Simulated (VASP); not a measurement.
As, 2 atoms in the cell. The cell holds a slab with vacuum, 2 atoms: a = 3.604 Å, b = 3.604 Å, c = 26.416 Å, α = 90.00°, β = 90.00°, γ = 120.00°. 

| Property | Result |
| --- | --- |
| Program | VASP 6.6.1 |
| Task | relaxation of cell and atoms |
| Functional | r2SCAN |
| Potentials or basis | VASP PAW PBE potentials, release 64 (As) |
| Cutoff | 600 eV |
| k mesh | 12 × 12 × 1 |
| Occupations | fermi-dirac, width 0.02 eV |
| Spin | no spin polarisation |
| Dipole correction | yes |
| Further INCAR settings | ALGO = Normal; EDIFF = 1e-07; IBRION = 2; EDIFFG = -0.005; NSW = 80; ISIF = 3 |

Potentials or basis: VASP PAW PBE potentials, release 64 (As).

The run is started by

```console
$ cat potpaw_PBE.64/As/POTCAR > POTCAR
$ cp INCAR.step1 INCAR
$ mpirun -np 1 vasp_std > vasp.out
$ cp INCAR.step2 INCAR
$ mpirun -np 1 vasp_std > vasp.out
```

Hardware: 1 thread of Intel(R) Xeon(R) 6975P-C (Granite Rapids) (shared host).

**Question.** How long does it take, and how much memory?

**Answer.** It took 19 min on 1 thread of Intel(R) Xeon(R) 6975P-C (Granite Rapids), with other jobs on the host, peak memory 0.58 GiB. Counts: k points 19, ion steps 4.

Follow-up:

There is a fault in the input of the VASP run above. ISIF = 3 relaxes the whole cell, including the vector across the vacuum. That length has no physical value to relax to, so the relaxed volume means nothing, and if the vacuum shrinks the periodic images begin to interact. Only the in-plane vectors should relax.

The run was repeated with this line in the INCAR, all else as before:

```
LATTICE_CONSTRAINTS = .TRUE. .TRUE. .FALSE.
```

|  | first run | second run |
| --- | --- | --- |
| length of the vector across the vacuum (Å) | 26.301 | 26.416 |
| relaxed length of the first cell vector (Å) | 3.575 | 3.574 |
| relaxed length of the second cell vector (Å) | 3.575 | 3.574 |
| gap on the k mesh (eV) | 1.97 | 1.97 |

The first run's third vector and volume are artefacts of the relaxation. The in-plane vectors agree to 0.002 Å, so those stand.

Both runs used VASP 6.6.1, the later one in a build with local bug fixes that don't change this comparison. The second took 30 min on one core of an Intel Xeon 6975P-C, on a shared host.
